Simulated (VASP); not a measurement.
# ReTeOs3 (Pm-3m) in VASP: a series of runs

Runs on ReTeOs3. Level: PBE. Tasks: single point, relaxation of cell and atoms.

All numbers are computed with VASP 6.6.1; they aren't measurements. Logs are shortened: lines on timing, memory, paths and dates and some standing lists are left out, and cuts for length are marked.

## (1) The cell of the first run

The structure is cubic, space group Pm-3m (No. 221). The conventional cell has a = 4.738 Å, b = 4.738 Å, c = 4.738 Å, α = 90.00°, β = 90.00°, γ = 90.00°. Within 3.1 Å of Re (site symmetry m-3m) lie 6 Os at 2.37 Å. Within 4.4 Å of Te (site symmetry m-3m) lie 12 Os at 3.35 Å and 8 Re at 4.10 Å. Within 3.1 Å of Os (site symmetry 4/mmm) lie 2 Re at 2.37 Å.

## (2) Single point, PBE

Contents of INCAR:

```
SYSTEM = ReTeOs3
ALGO = Normal
EDIFF = 1E-7
ENCUT = 520
GGA = PE
ISIF = 2
ISMEAR = 0
LASPH = .True.
LCHARG = .True.
LELF = .True.
LREAL = .False.
LVHAR = .True.
LWAVE = .False.
NBANDS = 26
NELM = 100
PREC = Accurate
SIGMA = 0.1
```

Contents of KPOINTS:

```
k-points
0
Gamma
  8 8 8
  0 0 0
```

Contents of POSCAR:

```
ReTeOs3
1.0
    4.7381308477      0.0000000000      0.0000000000
    0.0000000000      4.7381308477      0.0000000000
    0.0000000000      0.0000000000      4.7381308477
Re Te Os
1 1 3
Direct
    0.5000000000      0.5000000000      0.5000000000
    0.0000000000      0.0000000000      0.0000000000
    0.5000000000      0.5000000000      0.0000000000
    0.0000000000      0.5000000000      0.5000000000
    0.5000000000      0.0000000000      0.5000000000
```

Potentials or basis: VASP PAW PBE potentials, release 64 (Re, Te, Os).

Command:

```console
$ cat potpaw_PBE.64/Re/POTCAR potpaw_PBE.64/Te/POTCAR potpaw_PBE.64/Os/POTCAR > POTCAR
$ mpirun -np 1 vasp_std > vasp.out
```

OUTCAR:

```text
SYSTEM = ReTeOs3
   EDIFF = 1E-7
   ENCUT = 520
   GGA = PE
   ISIF = 2
   ISMEAR = 0
   LASPH = .True.
   LREAL = .False.
   NELM = 100
   PREC = Accurate

 ion  position               nearest neighbor table
   1  0.500  0.500  0.500-   3 2.37   4 2.37   5 2.37   3 2.37   5 2.37   4 2.37
   2  0.000  0.000  0.000-   3 3.35   4 3.35   5 3.35   4 3.35   5 3.35   3 3.35   4 3.35   4 3.35
                             3 3.35   5 3.35   5 3.35   3 3.35
   3  0.500  0.500  0.000-   1 2.37   1 2.37   4 3.35   5 3.35   2 3.35   4 3.35   5 3.35   2 3.35
                             5 3.35   5 3.35   2 3.35   4 3.35   4 3.35   2 3.35
   4  0.000  0.500  0.500-   1 2.37   1 2.37   3 3.35   5 3.35   2 3.35   3 3.35   2 3.35   5 3.35
                             2 3.35   2 3.35   3 3.35   5 3.35   3 3.35   5 3.35
   5  0.500  0.000  0.500-   1 2.37   1 2.37   3 3.35   4 3.35   2 3.35   3 3.35   2 3.35   3 3.35
                             4 3.35   3 3.35   2 3.35   4 3.35   2 3.35   4 3.35

  LATTYP: Found a simple cubic cell.
 ALAT       =     4.7381308477

  Lattice vectors:

 A1 = (   4.7381308477,   0.0000000000,   0.0000000000)
 A2 = (   0.0000000000,   4.7381308477,   0.0000000000)
 A3 = (   0.0000000000,   0.0000000000,   4.7381308477)

Analysis of symmetry for initial positions (statically):
=====================================================================
 Subroutine PRICEL returns:
 Original cell was already a primitive cell.

 Routine SETGRP: Setting up the symmetry group for a
 simple cubic supercell.

 Subroutine GETGRP returns: Found 48 space group operations
[... 9 lines left out ...]

 Routine SETGRP: Setting up the symmetry group for a
 simple cubic supercell.

 Subroutine GETGRP returns: Found 48 space group operations
[... 11 lines left out ...]
                                     Primitive cell

  volume of cell :     106.3705

  direct lattice vectors                    reciprocal lattice vectors
     4.738130848  0.000000000  0.000000000     0.211053690  0.000000000  0.000000000
     0.000000000  4.738130848  0.000000000     0.000000000  0.211053690  0.000000000
     0.000000000  0.000000000  4.738130848     0.000000000  0.000000000  0.211053690

  length of vectors
     4.738130848  4.738130848  4.738130848     0.211053690  0.211053690  0.211053690

  position of ions in fractional coordinates (direct lattice)
     0.500000000  0.500000000  0.500000000
     0.000000000  0.000000000  0.000000000
     0.500000000  0.500000000  0.000000000
     0.000000000  0.500000000  0.500000000
     0.500000000  0.000000000  0.500000000

  ion indices of the primitive-cell ions
   primitive index   ion index
                 1           1
                 2           2
                 3           3
                 4           4
[... 72 lines left out ...]
   NELM   =    100;   NELMIN=  2; NELMDL= -5     # of ELM steps
   EDIFF  = 0.1E-06   stopping-criterion for ELM
   LREAL  =      F    real-space projection
   EDIFFG = 0.1E-05   stopping-criterion for IOM
   NSW    =      0    number of steps for IOM
   IBRION =     -1    ionic relax: 0-MD 1-quasi-New 2-CG
   NFREE  =      0    steps in history (QN), initial steepest desc. (CG)
   ISIF   =      2    stress and relaxation
   ISYM   =      2    0-nonsym 1-usesym 2-fastsym
   POTIM  = 0.5000    time-step for ionic-motion
   TEBEG  =    0.0;   TEEND  =   0.0 temperature during run
   PSTRESS=    0.0 pullay stress
   NELECT =      37.0000    total number of electrons
   NUPDOWN=      -1.0000    fix difference up-down
   EMIN   =  10.00;   EMAX   =-10.00  energy-range for DOS
   EFERMI =   0.00;   METHOD = LEGACY
   ISMEAR =     0;   SIGMA  =   0.10  broadening in eV -4-tet -1-fermi 0-gaus
   EFERMI_NEDOS =   21; number of points for ismear=-14 and -15
   IALGO  =     38    algorithm
   IMIX   =      4    mixing-type and parameters
     AMIX     =   0.40;   BMIX     =  1.00
     AMIX_MAG =   1.60;   BMIX_MAG =  1.00
  volume/ion in A,a.u.               =      21.27       143.56
  Fermi-wavevector in a.u.,A,eV,Ry     =   1.151335  2.175708 18.035504  1.325572
  Thomas-Fermi vector in A             =   2.287993
   LORBIT       =      0    0 simple, 1 ext, 2 COOP (PROOUT), +10 PAW based schemes
   GGA     = PE    functional components
   LHFCALC =     F    Hartree Fock is set to
   AEXX    =    0.0000 exact exchange contribution
   IVDW    =     0    specifies the selected vdW correction
   LEPSILON=     F    determine dielectric tensor
   LRPA    =     F    only Hartree local field effects (RPA)
 non-spin polarized calculation
 Gauss-broadening in eV      SIGMA  =   0.10
  energy-cutoff  :      520.00
  volume of cell :      106.37
 maximum number of plane-waves:      2897
 NGX is ok and might be reduce to    36
   NGX = 17   NGY = 17   NGZ = 17

 number of electron      37.0000004 magnetization

 Free energy of the ion-electron system (eV)
  ---------------------------------------------------
  ext. energy  EPLUGINS =         0.00000000
  ---------------------------------------------------
  free energy    TOTEN  =       -38.72812062 eV

  energy without entropy =      -38.67165461  energy(sigma->0) =      -38.69988761

 E-fermi :   6.0126     XC(G=0): -11.4370

 val. band max:        6.0107749657   @ k =   0.3750   0.3750   0.3750
 cond. band min:       6.0190305131   @ k =   0.5000   0.5000   0.2500
 fundamental gap:      0.0082555474
 Fermi energy:         6.0125843792

 k-point     1 :       0.0000    0.0000    0.0000
  band No.  band energies     occupation
      1      -5.9356      2.00000
      2      -1.2710      2.00000
      3      -0.2039      2.00000
      4      -0.2039      2.00000
      5       0.2336      2.00000
      6       0.2336      2.00000
[... 685 lines left out ...]
     25       7.9617      0.00000
     26       8.5754      0.00000

 [... further k-points ...]
[... 5 lines left out ...]
  --------------------------------------------------------------------------------------
  -------------------------------------------------------------------------------------
  Total       -0.5128542     -0.5128542     -0.5128542      0.0000000     -0.0000000      0.0000000
  in kB       -7.7247308     -7.7247308     -7.7247308      0.0000000     -0.0000000      0.0000000
  external PRESSURE =      -7.7247308 kB  Pullay stress =       0.0000000 kB

 VOLUME and BASIS-vectors are now :
 -----------------------------------------------------------------------------
  energy-cutoff  :      520.00
  volume of cell :      106.37
      direct lattice vectors                 reciprocal lattice vectors
     4.738130848  0.000000000  0.000000000     0.211053690  0.000000000  0.000000000
     0.000000000  4.738130848  0.000000000     0.000000000  0.211053690  0.000000000
     0.000000000  0.000000000  4.738130848     0.000000000  0.000000000  0.211053690

 POSITION                                       TOTAL-FORCE (eV/Angst)
 -----------------------------------------------------------------------------------
      2.36907      2.36907      2.36907         0.000000      0.000000      0.000000
      0.00000      0.00000      0.00000         0.000000      0.000000      0.000000
      2.36907      2.36907      0.00000         0.000000      0.000000      0.000000
      0.00000      2.36907      2.36907         0.000000      0.000000      0.000000
      2.36907      0.00000      2.36907         0.000000      0.000000      0.000000
 -----------------------------------------------------------------------------------
    total drift:                                0.000000      0.000000      0.000000

  FREE ENERGIE OF THE ION-ELECTRON SYSTEM (eV)
  ---------------------------------------------------
  free  energy   TOTEN  =       -38.7281206238 eV

  energy  without entropy=      -38.6716546055  energy(sigma->0) =      -38.69988761
```

Wall time 2.7 min (1 thread of Intel Xeon Platinum 8259CL at 2.50GHz (Skylake/Cascade Lake), shared host); peak memory 0.27 GiB.

What came out:

```
Free energy : -38.7281 eV
Pressure    : -0.8 GPa
```

Caveat: spin-orbit coupling is left out, which moves the levels of the heavy elements.

## (3) Relaxation of cell and atoms, PBE

This run uses another cell than the first one, of 21.36 Å³/atom, 1.004 times its volume.

Contents of INCAR:

```
PREC = Accurate
ENCUT = 600
EDIFF = 1E-6
ISMEAR = 0
SIGMA = 0.1
LREAL = F
LASPH = T
NELM = 100
ALGO = Normal
ISIF = 3
LWAVE = F
LCHARG = F
GGA = PE
IBRION = 2
NSW = 100
EDIFFG = -0.01
```

Contents of KPOINTS:

```
Automatic mesh
0
Gamma
  8 8 8
```

POSCAR: that of step 2 with these lines changed.

```diff
@@ -2,5 +2,5 @@
 1.0
-    4.7381308477      0.0000000000      0.0000000000
-    0.0000000000      4.7381308477      0.0000000000
-    0.0000000000      0.0000000000      4.7381308477
+    4.7448231984      0.0000000000      0.0000000000
+    0.0000000000      4.7448231984      0.0000000000
+    0.0000000000      0.0000000000      4.7448231984
 Re Te Os
```

Potentials or basis: VASP PAW PBE potentials, release 64 (Re, Te, Os).

Command:

```console
$ cat potpaw_PBE.64/Re/POTCAR potpaw_PBE.64/Te/POTCAR potpaw_PBE.64/Os/POTCAR > POTCAR
$ mpirun -np 1 vasp_std > vasp.out
```

Wall time 6.2 min (1 thread of Intel Xeon Platinum 8259CL at 2.50GHz (Skylake/Cascade Lake), shared host); peak memory 0.33 GiB.

Results (log left out):

```
Free energy                            : -38.7299 eV
Relaxed volume                         : 21.18 Å³/atom
Relaxed cell                           : a = 4.731 Å, b = 4.731 Å, c = 4.731 Å, α = 90.00°, β = 90.00°, γ = 90.00°
Space group after relaxing (to 0.05 Å) : Pm-3m (No. 221)
Energy gained by relaxing              : 0.8 meV/atom
Ionic steps                            : 3
Pressure after relaxing                : 0.0 GPa
```

Step by step:
```tsv
step	energy change (eV)	largest force (eV/Å)	pressure (GPa)	volume (Å³)
1	0.0000	0.0000	-1.37	106.82
2	0.0128	0.0000	2.94	104.02
3	-0.0041	0.0000	0.03	105.89
```

Final structure:
```xyz
5
Lattice="4.7310 0.0000 0.0000 0.0000 4.7310 0.0000 0.0000 0.0000 4.7310" Properties=species:S:1:pos:R:3 pbc="T T T"
Re    2.3655    2.3655    2.3655
Te    0.0000    0.0000    0.0000
Os    2.3655    2.3655    0.0000
Os    0.0000    2.3655    2.3655
Os    2.3655    0.0000    2.3655
```

Levels at points of the mesh, in eV from the Fermi level:
```tsv
k point	band 17	band 18	band 19	band 20	band 21	band 22
(0.00, 0.00, 0.00)	0.23	0.23	0.23	0.58	1.82	1.82
(0.50, 0.00, 0.00)	-0.70	-0.23	0.23	0.81	0.81	1.56
(0.50, 0.50, 0.00)	-0.55	-0.36	-0.31	0.05	0.30	0.30
(0.50, 0.50, 0.50)	-1.30	-1.17	-1.17	-1.17	-0.45	-0.45
```

Caveat: the bands computed are all filled at some k points, so no gap is given; spin-orbit coupling is left out, which moves the levels of the heavy elements.

A second look at the settings:

There is a warning in the output of one of the VASP runs behind these results (ReTeOs3, PBE, 8×8×8 mesh):

```
Your highest band is occupied at some k-points! Unless you are
performing a calculation for an insulator or semiconductor, without
unoccupied bands, you have included TOO FEW BANDS!! Please increase
the parameter NBANDS in file INCAR to ensure that the highest band
is unoccupied at all k-points. It is always recommended to include
a few unoccupied bands to accelerate the convergence of
molecular-dynamics runs (even for insulators or semiconductors),
since the presence of unoccupied bands improves wavefunction
prediction and helps to suppress 'band-crossings'.
```

With 22 bands the highest one wasn't always empty. A run without an empty band can't tell whether further states should be occupied, and if they should, its results are off.

So the calculation was run again with this line in the INCAR, all else as before:

```
NBANDS = 31
```

The warning no longer appears.

|  | first run | second run |
| --- | --- | --- |
| energy per atom, σ → 0 (eV) | -7.7404 | -7.7404 |
| relaxed volume per atom (Å³) | 21.18 | 21.18 |
| relaxed length of the first cell vector (Å) | 4.731 | 4.731 |

Here the values hardly move, which could only be known by checking.

Both runs used VASP 6.6.1, the later one in a build with local bug fixes. The second took 5.7 min on one core of an Intel Xeon Platinum 8375C, on a shared host.
